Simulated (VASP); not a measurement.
# Pb: surface energy and work function by face, part 3 of 5

How do surface energy, work function and relaxation of Pb depend on the face?

VASP 6.6.1; PBEsol; plane waves and PAW (Pb).

So far. Step 3 (The bulk reference, job self-consistent run, k-mesh …): The run ends at a pressure of -0.04 GPa. Step 4 (Relaxing the slab, 7 atoms, face Pb(111)): The run ended after 12 ionic steps, 0.042 eV below its first step, once the forces on the free atoms met EDIFFG = -0.03.

### 5. Potential and states of the slab, 7 atoms, face Pb(111)

A static run writes the electrostatic potential without exchange and correlation (LVHAR), which is flat in the vacuum and gives the level to count from. The dipole correction cancels the field that unlike faces would set up across the vacuum.

The input, INCAR:

```
SYSTEM = Pb
PREC = Normal
ENCUT = 320
EDIFF = 1E-06
NELM = 120
ISMEAR = 1
SIGMA = 0.15
LREAL = .FALSE.
ALGO = Fast
GGA = PS
NBANDS = 21
LORBIT = 11
LWAVE = .FALSE.
LCHARG = .TRUE.
KPAR = 4
IDIPOL = 3
LDIPOL = .TRUE.
DIPOL = 0.5 0.5 0.5
LVHAR = .TRUE.
LVACPOTAV = .TRUE.
NEDOS = 1500
```

The input, POSCAR:

```
Pb
1.0
    3.4838553591      0.0000000000      0.0000000000
    1.7419276796      3.0171072441      0.0000000000
    0.0000000000      0.0000000000     32.0673359350
Pb
7
Direct
    0.0000000000      0.0000000000      0.2373969026
    0.3333333300      0.3333333300      0.3211726370
    0.6666666700      0.6666666700      0.4098003369
    0.0000000000      0.0000000000      0.5000000000
    0.3333333300      0.3333333300      0.5901996631
    0.6666666700      0.6666666700      0.6788273630
    0.0000000000      0.0000000000      0.7626030974
```

The input, KPOINTS:

```
Automatic mesh
0
Gamma
12 12 1
0 0 0
```

PAW data sets: Pb (PBE family, release 64).

Command:

```console
> mpirun -np 4 vasp_std
```

Log:

```text
[... set-up lines as in an earlier step ...]
 entering main loop
       N       E                     dE             d eps       ncg     rms          rms(c)
DAV:   1     0.122218539101E+03    0.12222E+03   -0.64695E+03   798   0.657E+02
DAV:   2    -0.135865690252E+02   -0.13581E+03   -0.13026E+03  1171   0.127E+02
DAV:   3    -0.270714952006E+02   -0.13485E+02   -0.13224E+02   972   0.465E+01
[... 17 lines left out ...]
RMM:  22    -0.275016669933E+02   -0.19350E-05   -0.18121E-07   480   0.138E-03    0.459E-04
RMM:  23    -0.275016688381E+02   -0.18448E-05   -0.93982E-08   426   0.122E-03    0.560E-04
RMM:  24    -0.275016693993E+02   -0.56119E-06   -0.24545E-08   370   0.101E-03
 -----------------------------------------------------------------------------
|                                                                             |
|           W    W    AA    RRRRR   N    N  II  N    N   GGGG   !!!           |
|           W    W   A  A   R    R  NN   N  II  NN   N  G    G  !!!           |
|           W    W  A    A  R    R  N N  N  II  N N  N  G       !!!           |
|           W WW W  AAAAAA  RRRRR   N  N N  II  N  N N  G  GGG   !            |
|           WW  WW  A    A  R   R   N   NN  II  N   NN  G    G                |
|           W    W  A    A  R    R  N    N  II  N    N   GGGG   !!!           |
|                                                                             |
|     Did not find any points to average over, which means that no vacuum     |
|     field-free region was found. Please increase the size of  your cell     |
|     in the dimension of the dipole correction to obtain accurate            |
|     workfunction values.                                                    |
|                                                                             |
 -----------------------------------------------------------------------------

 [... a notice as in an earlier step ...]

   1 F= -.27501669E+02 E0= -.27498664E+02  d E =-.901486E-02
```

It took 12 s on 4 MPI ranks of Intel Xeon 6975P-C (Granite Rapids), shared host; peak memory 0.82 GiB.

Parts of OUTCAR (step 5):

```text
   NELECT =      28.0000    total number of electrons

 dipolmoment           0.000000      0.000000     -0.000000 electrons x Angstroem

 E-fermi :   1.6891

 k-point     1 :       0.0000    0.0000    0.0000
  band No.  band energies     occupation
    ...
      6      -7.2564      2.00000
      7      -6.7569      2.00000
      8      -2.2701      2.00000
      9      -1.2898      2.00000
     10       0.1526      2.00000
     11       1.8354     -0.04482
     12       3.5479     -0.00000
     13       4.7563      0.00000
     14       5.5290      0.00000
     15       5.7181      0.00000
    ...

  Total       -0.0621915     -0.0621915     -0.5296093     -0.0000000      0.0000000     -0.0000000
  in kB       -0.2956159     -0.2956159     -2.5174013     -0.0000000      0.0000000     -0.0000000
  external PRESSURE =      -1.0362110 kB  Pullay stress =       0.0000000 kB

 POSITION                                       TOTAL-FORCE (eV/Angst)
 -----------------------------------------------------------------------------------
      0.00000      0.00000      7.61269         0.000000     -0.000000      0.012570
      1.74193      1.00570     10.29915        -0.000000     -0.000000      0.017968
      3.48386      2.01140     13.14121        -0.000000      0.000000      0.019627
      0.00000      0.00000     16.03367         0.000000     -0.000000      0.000000
      1.74193      1.00570     18.92613        -0.000000     -0.000000     -0.019627
      3.48386      2.01140     21.76819         0.000000      0.000000     -0.017968
      0.00000      0.00000     24.45465         0.000000     -0.000000     -0.012570
 -----------------------------------------------------------------------------------
    total drift:                               -0.000000      0.000000      0.000000

  FREE ENERGIE OF THE ION-ELECTRON SYSTEM (eV)
  ---------------------------------------------------
  free  energy   TOTEN  =       -27.5016693993 eV

  energy  without entropy=      -27.4926545363  energy(sigma->0) =      -27.49866444

 vacuum level on the upper side and lower side of the slab         5.395         5.395

[... 7 parts as in an earlier step ...]

[... 10 further parts left out ...]
```

Numbers from this step:

```yaml
electronic_cycles: 24
dipole_moment: 0, 0, 0 e·Å
vacuum_levels: 5.395, 5.395 eV
work_functions_of_the_upper_and_lower_face: 3.706, 3.706 eV
```

The planar average of the electrostatic potential oscillates, so the rows of the table below give means over windows of 2.86 Å about each position, cut where the curve ends. Its maxima inside the range that stand out by 2 % of the span (Å: eV): 8.9: 0.760, 11.7: 1.36, 14.5: 1.49, 17.5: 1.49, 20.4: 1.36, 23.1: 0.760. Its minima: 7.7: -10.5, 10.3: -10.6, 13.2: -10.6, 16.0: -10.6, 18.9: -10.6, 21.8: -10.6, 24.4: -10.5.

Zero at the Fermi level. The planar average of the electrostatic potential by height; means over each step:

height (Å), planar average of the electrostatic potential (eV) and a bar from the least value:
```
     1.43        3.7 ##############################
     4.29        3.6 ##############################
     7.15       -4.4 ###
    10.01       -5.1 
    12.87       -5.0 #
    15.73       -4.9 #
    18.59       -4.9 #
    21.45       -4.9 #
    24.31       -5.0 #
    27.17        3.4 #############################
    30.03        3.7 ##############################
```

Density of states in the PAW spheres, an atom over height of the layer and energy from the Fermi level.

Values in states/eV, 22 rows by 7 columns, each cell a mean:
```
 0.388  0.251  0.332  0.299  0.332  0.251  0.388
 0.470  0.392  0.466  0.459  0.466  0.392  0.470
 0.359  0.326  0.344  0.409  0.344  0.326  0.359
 0.379  0.266  0.244  0.312  0.244  0.266  0.379
 0.434  0.419  0.389  0.398  0.389  0.419  0.434
 0.451  0.409  0.332  0.338  0.332  0.409  0.451
 0.429  0.469  0.411  0.350  0.411  0.469  0.429
 0.558  0.650  0.672  0.660  0.672  0.650  0.558
 0.310  0.422  0.384  0.363  0.384  0.422  0.310
 0.242  0.325  0.322  0.364  0.322  0.325  0.242
 0.112  0.173  0.163  0.135  0.163  0.173  0.112
 0.066  0.114  0.139  0.126  0.139  0.114  0.066
 0.006  0.012  0.020  0.021  0.020  0.012  0.006
 0.000  0.000  0.000  0.000  0.000  0.000  0.000
 0.000  0.000  0.000  0.000  0.000  0.000  0.000
 0.000  0.000  0.000  0.000  0.000  0.000  0.000
 0.000  0.000  0.000  0.000  0.000  0.000  0.000
-0.001 -0.001 -0.001 -0.001 -0.001 -0.001 -0.001
 0.235  0.334  0.305  0.297  0.305  0.334  0.235
 0.703  0.726  0.491  0.472  0.491  0.726  0.703
 0.500  0.357  0.439  0.609  0.439  0.357  0.500
 0.617  0.552  0.723  0.542  0.723  0.552  0.617
```
Columns: height of the layer (Å) from 7.6 to 24.5; rows upwards: energy from the Fermi level (eV) from -7.9 to 0.5.

Valence density in the ca plane at fractional y = 0.000, with atoms of Pb within 0.2 Å of it. It is the smooth field of the valence electrons, not physical close to the nuclei.

Ten even steps from '0' (0.00 e/Å³) to '9' (0.23 e/Å³), each cell a mean:
```
33347974589533343322223444579745995200000000
54346998997434555432234555468989984100000000
76434689875345777543457776546799752100000000
87533455543346899754578987544555431000000000
97533344433346899754579987543444421000000000
86433567754346788654468886545677632100000000
65445899986444666433346665557999963100000000
43347986798533444322234444568867995200000000
33358963489633333221223334578634896200000000
```
Columns run along c (16.0 Å, from fractional 0.42 to 0.92 of the cell), rows up along a (3.5 Å). Atoms in or near the plane, at fractional coordinates: Pb at (0.50, 0.00), Pb at (0.76, 0.00).

Only the dipole across the slab is computed (IDIPOL = 3); zeros along the plane are no results.

The program warns that the highest band is occupied in this run, so too few bands may distort its numbers.

The map of layer states is cut here 0.5 eV above the Fermi level, so it leaves out the states above that.

The vacuum level lies 3.71 eV above the Fermi level at the upper face; both faces agree, as the slab has next to no dipole.

The program found no field-free point at its default tolerance, but its printed level agrees with the flat part of the planar average.

On this mesh the fine structure of the density of states is sampling noise, and high empty states may be cut by the number of bands.

### 6. Relaxing the slab, 7 atoms, face Pb(100)

The input, INCAR:

```
SYSTEM = Pb
PREC = Normal
ENCUT = 320
EDIFF = 1E-05
NELM = 120
ISMEAR = 1
SIGMA = 0.15
LREAL = .FALSE.
ALGO = Fast
GGA = PS
NBANDS = 21
LORBIT = 11
LWAVE = .FALSE.
LCHARG = .FALSE.
KPAR = 4
IBRION = 2
NSW = 40
ISIF = 2
EDIFFG = -0.03
POTIM = 0.4
MAXMIX = 40
```

The input, POSCAR:

```
Pb
1.0
    3.4838553591      0.0000000000      0.0000000000
    0.0000000000      3.4838553591      0.0000000000
    0.0000000000      0.0000000000     29.7807464946
Pb
7
Direct
    0.0000000000      0.0000000000      0.2518405600
    0.5000000000      0.5000000000      0.3345603800
    0.0000000000      0.0000000000      0.4172801900
    0.5000000000      0.5000000000      0.5000000000
    0.0000000000      0.0000000000      0.5827198100
    0.5000000000      0.5000000000      0.6654396200
    0.0000000000      0.0000000000      0.7481594400
```

The input, KPOINTS:

```
Automatic mesh
0
Gamma
9 9 1
0 0 0
```

Command:

```console
> mpirun -np 4 vasp_std
```

Log:

```text
[... set-up lines as in an earlier step ...]
 entering main loop
       N       E                     dE             d eps       ncg     rms          rms(c)
DAV:   1     0.123178087954E+03    0.12318E+03   -0.63931E+03   630   0.653E+02
DAV:   2    -0.132427135933E+02   -0.13642E+03   -0.13230E+03   947   0.126E+02
DAV:   3    -0.269109688091E+02   -0.13668E+02   -0.13426E+02   790   0.471E+01
DAV:   4    -0.275369245385E+02   -0.62596E+00   -0.62205E+00   951   0.102E+01
DAV:   5    -0.275500540273E+02   -0.13129E-01   -0.13110E-01   915   0.158E+00    0.130E+01
RMM:   6    -0.275827275893E+02   -0.32674E-01   -0.67532E-01   655   0.139E+00    0.765E+00
RMM:   7    -0.298882655326E+02   -0.23055E+01   -0.48974E+00   744   0.324E+00    0.679E+00
RMM:   8    -0.273386371317E+02    0.25496E+01   -0.16727E+00   696   0.219E+00    0.948E-01
RMM:   9    -0.273196369450E+02    0.19000E-01   -0.17158E-01   709   0.868E-01    0.566E-01
RMM:  10    -0.273205325331E+02   -0.89559E-03   -0.14657E-02   743   0.357E-01    0.454E-01
RMM:  11    -0.273201024527E+02    0.43008E-03   -0.54124E-03   682   0.158E-01    0.118E-01
RMM:  12    -0.273201976463E+02   -0.95194E-04   -0.11293E-03   681   0.915E-02    0.736E-02
RMM:  13    -0.273204074726E+02   -0.20983E-03   -0.61046E-04   641   0.630E-02    0.670E-02
RMM:  14    -0.273203494871E+02    0.57985E-04   -0.25702E-04   618   0.419E-02    0.677E-02
RMM:  15    -0.273203622983E+02   -0.12811E-04   -0.52332E-05   553   0.264E-02    0.717E-03
RMM:  16    -0.273203600977E+02    0.22006E-05   -0.31351E-05   474   0.183E-02
   1 F= -.27320360E+02 E0= -.27322850E+02  d E =-.273204E+02
 curvature:   0.00 expect dE= 0.000E+00 dE for cont linesearch  0.000E+00
 trial: gam= 0.00000 g(F)=  0.148E-01 g(S)=  0.000E+00 ort = 0.000E+00 (trialstep = 0.100E+01)
 search vector abs. value=  0.148E-01
 bond charge predicted
       N       E                     dE             d eps       ncg     rms          rms(c)
DAV:   1    -0.273333049509E+02   -0.12943E-01   -0.11728E-01   829   0.144E+00    0.181E-01
RMM:   2    -0.273341224203E+02   -0.81747E-03   -0.75277E-03   633   0.381E-01    0.204E-01
RMM:   3    -0.273337719106E+02    0.35051E-03   -0.13452E-03   653   0.156E-01    0.551E-02
RMM:   4    -0.273333782780E+02    0.39363E-03   -0.35830E-04   648   0.816E-02    0.293E-02
RMM:   5    -0.273337657860E+02   -0.38751E-03   -0.10467E-04   582   0.471E-02    0.228E-02
RMM:   6    -0.273338874099E+02   -0.12162E-03   -0.50801E-05   489   0.251E-02    0.249E-02
RMM:   7    -0.273339415240E+02   -0.54114E-04   -0.10865E-05   422   0.118E-02    0.929E-03
RMM:   8    -0.273340999974E+02   -0.15847E-03   -0.32379E-05   457   0.145E-02    0.109E-02
RMM:   9    -0.273341274336E+02   -0.27436E-04   -0.22823E-06   311   0.549E-03    0.582E-03
RMM:  10    -0.273341977307E+02   -0.70297E-04   -0.10351E-05   376   0.724E-03    0.334E-03
RMM:  11    -0.273342039394E+02   -0.62087E-05   -0.59894E-07   217   0.331E-03
   2 F= -.27334204E+02 E0= -.27336296E+02  d E =-.138438E-01
[...]
3 F= -.27361644E+02 E0= -.27362233E+02  d E =-.412835E-01
[...]
4 F= -.27355792E+02 E0= -.27356522E+02  d E =-.354323E-01
[...]
5 F= -.27369307E+02 E0= -.27369028E+02  d E =-.489472E-01
[...]
6 F= -.27369378E+02 E0= -.27369078E+02  d E =-.490182E-01
[...]
7 F= -.27369365E+02 E0= -.27369069E+02  d E =-.490049E-01
 curvature:  -2.82 expect dE=-0.434E-03 dE for cont linesearch -0.161E-04
 ZBRENT: accuracy reached
 trial: gam=-0.00924 g(F)=  0.154E-03 g(S)=  0.000E+00 ort = 0.291E-03 (trialstep = 0.211E+01)
 search vector abs. value=  0.150E-03
 bond charge predicted
       N       E                     dE             d eps       ncg     rms          rms(c)
DAV:   1    -0.273696560880E+02   -0.29284E-03   -0.41813E-03   665   0.277E-01    0.341E-02
RMM:   2    -0.273696741022E+02   -0.18014E-04   -0.23810E-04   617   0.681E-02    0.465E-02
RMM:   3    -0.273696777835E+02   -0.36813E-05   -0.35586E-05   471   0.263E-02
   8 F= -.27369678E+02 E0= -.27369361E+02  d E =-.312830E-03
 ZBRENT: can't locate minimum, use default step
 trial-energy change:   -0.000313  1 .order   -0.000306   -0.000320   -0.000293
 step:   8.4532(harm= 25.0175)  dis= 0.00963  next Energy=   -27.371257 (dE=-0.189E-02)
 reached required accuracy - stopping structural energy minimisation
```

Elapsed: 26 s, on 4 MPI ranks; peak memory 0.8 GiB.

OUTCAR, selected parts (step 6):

```text
   k-points           NKPTS =     15   k-points in BZ     NKDIM =     15   number of bands    NBANDS=     21

   ENCUT  =  320.0 eV  23.52 Ry    4.85 a.u.   5.08  5.08 43.44*2*pi/ulx,y,z

   NELECT =      28.0000    total number of electrons

 E-fermi :   1.1856

 k-point     1 :       0.0000    0.0000    0.0000
  band No.  band energies     occupation
    ...
      6      -6.7561      2.00000
      7      -5.8539      2.00000
      8      -1.6636      2.00000
      9      -0.5277      2.00000
     10       0.9482      2.04773
     11       2.5591     -0.00000
     12       3.4311     -0.00000
     13       3.4311     -0.00000
     14       3.8158     -0.00000
     15       3.8158     -0.00000
    ...

  Total       -0.8943897     -0.8943897     -0.7883308      0.0000000      0.0000000      0.0000000
  in kB       -3.9644373     -3.9644373     -3.4943247      0.0000000      0.0000000      0.0000000
  external PRESSURE =      -3.8077331 kB  Pullay stress =       0.0000000 kB

 POSITION                                       TOTAL-FORCE (eV/Angst)
 -----------------------------------------------------------------------------------
      3.48386      3.48386      7.56854        -0.000000      0.000000      0.029179
      1.74193      1.74193      9.88684         0.000000      0.000000      0.023636
      0.00000      3.48386     12.46993         0.000000      0.000000      0.015983
      1.74193      1.74193     14.89037         0.000000      0.000000     -0.000000
      0.00000      0.00000     17.31082         0.000000     -0.000000     -0.015983
      1.74193      1.74193     19.89391         0.000000      0.000000     -0.023636
      0.00000      3.48386     22.21221         0.000000     -0.000000     -0.029179
 -----------------------------------------------------------------------------------
    total drift:                                0.000000     -0.000000      0.000000

  FREE ENERGIE OF THE ION-ELECTRON SYSTEM (eV)
  ---------------------------------------------------
  free  energy   TOTEN  =       -27.3696777835 eV

  energy  without entropy=      -27.3687263449  energy(sigma->0) =      -27.36936064

[... 2 parts as in an earlier step ...]

[... 14 further parts left out ...]
```

CONTCAR:

```
Pb
   1.00000000000000
     3.4838553591000001    0.0000000000000000    0.0000000000000000
     0.0000000000000000    3.4838553591000001    0.0000000000000000
     0.0000000000000000    0.0000000000000000   29.7807464945999989
  Pb
     7
Direct
     1.0000000000000000    1.0000000000000000    0.2541420963290711
     0.5000000000000000    0.5000000000000000    0.3319875274623357
     0.0000000000000000    1.0000000000000000    0.4187246031146132
     0.5000000000000000    0.5000000000000000    0.5000000000000000
     0.0000000000000000    0.0000000000000000    0.5812753968853867
     0.5000000000000000    0.5000000000000000    0.6680124725376643
     0.0000000000000000    1.0000000000000000    0.7458579036709289
```

The run keeps the 16 symmetry operations of its start, so it cannot find a distortion of lower symmetry.

Relaxation path:

```
step  energy less that of the first step (eV)  largest force (eV/Å)
   1                                   0.0000                0.3112
   2                                  -0.0138                0.2584
   3                                  -0.0413                0.1233
   4                                  -0.0354                0.2299
   5                                  -0.0489                0.0389
   6                                  -0.0490                0.0338
   7                                  -0.0490                0.0319
   8                                  -0.0493                0.0292
```

The atoms that moved most (Å):

```
atom     dx     dy      dz  length
 Pb2  0.000  0.000  -0.077   0.077
 Pb6  0.000  0.000   0.077   0.077
 Pb7  0.000  0.000  -0.069   0.069
 Pb1  0.000  0.000   0.069   0.069
 Pb3  0.000  0.000   0.043   0.043
 Pb5  0.000  0.000  -0.043   0.043
```

Final coordinates:

```xyz
7
Lattice="3.4839 0.0000 0.0000 0.0000 3.4839 0.0000 0.0000 0.0000 29.7807" Properties=species:S:1:pos:R:3
Pb    0.0000    0.0000    7.5685
Pb    1.7419    1.7419    9.8868
Pb    0.0000    0.0000   12.4699
Pb    1.7419    1.7419   14.8904
Pb    0.0000    0.0000   17.3108
Pb    1.7419    1.7419   19.8939
Pb    0.0000    0.0000   22.2122
```

This step gave:

```
electronic cycles       : 57
free energy (TOTEN)     : -27.37 eV
energy at zero smearing : -27.37 eV
Fermi energy            : 1.186 eV
```

The run ended after 8 ionic steps, 0.049 eV below its first step, once the forces on the free atoms met EDIFFG = -0.03.

### Rerun: too few bands

The log of the work-function run in step 5 has this warning:

```text
|     Your highest band is occupied at some k-points! Unless you are          |
|     performing a calculation for an insulator or semiconductor, without     |
|     unoccupied bands, you have included TOO FEW BANDS!! Please increase     |
|     the parameter NBANDS in file INCAR to ensure that the highest band      |
|     is unoccupied at all k-points. It is always recommended to include      |
|     a few unoccupied bands to accelerate the convergence of                 |
|     molecular-dynamics runs (even for insulators or semiconductors),        |
|     since the presence of unoccupied bands improves wavefunction            |
|     prediction and helps to suppress 'band-crossings'.                      |
```

With 21 bands, the top one holds electrons at some k points. With no empty band above it, the run can't tell whether further states should hold some too. If they should, the Fermi level and all that follows from it are off.

The log of the same run has this warning:

```text
|     Did not find any points to average over, which means that no vacuum     |
|     field-free region was found. Please increase the size of  your cell     |
|     in the dimension of the dipole correction to obtain accurate            |
|     workfunction values.                                                    |
```

Levels are measured from the potential in the vacuum, so it has to be flat there. Widening the vacuum shows whether it was wide enough.

The rerun has more bands and has 16 Å more vacuum, with the slab unchanged. Changes to INCAR:

```diff
-NBANDS = 21
+NBANDS = 40
```

Started by `mpirun -np 4 vasp_std`, it ends with:

```text
RMM:  22    -0.275029090996E+02   -0.19167E-05   -0.16593E-08  1394   0.418E-04    0.118E-04
RMM:  23    -0.275029101109E+02   -0.10113E-05   -0.13660E-08  1387   0.416E-04    0.120E-04
RMM:  24    -0.275029107734E+02   -0.66249E-06   -0.37431E-09  1319   0.389E-04
   1 F= -.27502911E+02 E0= -.27499906E+02  d E =-.901508E-02
```

Before and after:

| run | bands | cell height (Å) | work function, upper face (eV) | wall time |
| --- | --- | --- | --- | --- |
| first run | 21 | 32.1 | 3.706 | 12 s |
| the same again | 21 | 32.1 | 3.706 | 34 s |
| test | 32 | 40.1 | 3.706 | 46 s |
| rerun | 40 | 48.1 | 3.706 | 70 s |

The last two rows agree within 0.001 eV, so these results are converged in these settings to about that. The warning on the bands is gone from the rerun's log. The warning on the vacuum is gone from the rerun's log. The first run was on 4 MPI ranks of Intel Xeon 6975P-C (Granite Rapids), shared host. The new runs used another build of VASP 6.6.1, on 4 MPI ranks of AMD EPYC (Zen 3) in a virtual machine, shared host.

The tabulated results hardly change.

[end of part 3 of 5]

[Lines on the potential files, build, host, timing and source positions are cut from VASP's logs without a mark.]

[Logs are printed without paths, hosts, clocks, repeated set-up lines and the standing remarks that a program may print on its own settings, such as how far it seeks lower states.]

[Hosts, paths, dates, database ids (printed as entryN), source tags and the programs' standing remarks are cut or masked in the printed files.]

[Runs that stopped without an error message from VASP are left out.]

[In band tables of VASP the shares of atoms and orbitals are scaled to a sum of 1 inside the atoms' spheres.]
